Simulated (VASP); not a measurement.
Ba8Zn3O11: single point with PBE

System: Ba8Zn3O11.

```
Ba O Zn
1.0
     7.53510   -0.04109    0.13990
    -0.04109    7.66396   -0.30672
     0.13990   -0.30672    7.29671
Ba O Zn
8 11 3
Direct
  0.33287 0.12990 0.68784
  0.66323 0.59385 0.63899
  0.82506 0.11668 0.50217
  0.42453 0.62829 0.02399
  0.97680 0.82902 0.15959
  0.65791 0.00569 0.95339
  0.98331 0.35356 0.98758
  0.34600 0.07841 0.26521
  0.61112 0.92499 0.61638
  0.90592 0.79687 0.78054
  0.18665 0.92177 0.47659
  0.27305 0.43047 0.18566
  0.84073 0.49090 0.31903
  0.20732 0.50009 0.67180
  0.25283 0.92074 0.92193
  0.50854 0.32377 0.46349
  0.65207 0.37840 0.94302
  0.88439 0.12186 0.17330
  0.59063 0.85648 0.22001
  0.14061 0.75048 0.68551
  0.62798 0.38602 0.21395
  0.27737 0.47786 0.41616
```

* Program: VASP 6.6.1
* Task: single point
* Functional: PBE
* Potentials or basis: VASP PAW PBE potentials, release 64 (Ba_sv, O_h, Zn)
* Cutoff: 1000 eV
* k mesh: 1 × 1 × 1
* Occupations: fermi-dirac, width 0.1172 eV
* Spin: no spin polarisation
* Dipole correction: no
* Further INCAR settings: LREAL = Auto; ALGO = Normal; EDIFF = 1e-06; NBANDS = 108; ISYM = 0

- Pressure: 6.7 GPa
- Largest force: 4.494 eV/Å

Forces on the atoms (eV/Å):
```
Ba   0.337  0.286  1.537
Ba   0.982  0.909 -1.591
Ba   0.025  0.516  0.404
Ba   0.126  1.793 -1.112
Ba   0.247 -2.197 -0.185
Ba   0.409  0.676 -1.587
Ba   0.637  0.441  0.547
Ba  -0.086 -0.458 -1.776
O   -1.392  0.077  0.249
O   -0.375 -0.337  1.270
O   -1.632 -1.219  0.248
O   -0.968 -1.280 -2.239
O   -0.194  0.510 -0.091
O    0.544  0.152 -0.356
O    0.429 -0.304  0.718
O    0.420  0.119 -1.549
O   -0.408 -0.248 -0.036
O    0.454  0.364  0.051
O   -0.075 -0.739 -0.420
Zn  -0.261  0.834  0.115
Zn   1.310 -0.175  1.347
Zn  -0.530  0.279  4.454
```

Stress tensor (GPa, compression positive):
```
 7.80  0.99 -0.39
 0.99  4.26  1.07
-0.39  1.07  7.94
```

Levels at points of the mesh, in eV from the Fermi level:
```csv
k point,band 88,band 89,band 90,band 91,band 92,band 93,band 94,band 95
"(0.00, 0.00, 0.00)",-1.41,-1.23,-1.01,-0.60,0.60,1.75,2.04,2.22
```

Run time: 3 min on 1 thread of Intel(R) Xeon(R) 6975P-C (Granite Rapids), with other jobs on the host, peak memory 0.98 GiB.

Caveat: the k points lie up to 0.86 Å⁻¹ apart, too coarse for converged energies, forces and pressures; the atoms stand as in a frame of molecular dynamics; spin-orbit coupling is left out, which moves the levels of the heavy elements.

Follow-up:

A setting needs another look in the VASP run above. LREAL = Auto evaluates the projectors on a real-space grid. That approximation is meant to save time in large cells, and LREAL = .FALSE. avoids its error.

So the calculation was run again with this line in the INCAR, and nothing else changed:

```
LREAL = .FALSE.
```

|  | first run | second run |
| --- | --- | --- |
| energy per atom, σ → 0 (eV) | -5.0791 | -5.0734 |
| pressure (GPa) | 6.67 | 7.44 |
| largest force on an atom (eV/Å) | 4.494 | 4.484 |

With the change the pressure rises by 0.77 GPa and the energy per atom rises by 0.0057 eV. As far as this setting goes, the second run's values are the better ones. The other settings and the input cell are as before, and weren't tested.

Both runs used VASP 6.6.1, the later one in a build with local bug fixes that don't change this comparison. The second took 231 s on one core of an Intel Xeon 6975P-C, on a shared host.

The run was started with:

```sh
cat potpaw_PBE.64/Ba_sv/POTCAR potpaw_PBE.64/O_h/POTCAR potpaw_PBE.64/Zn/POTCAR > POTCAR
mpirun -np 1 vasp_gam > vasp.out
```
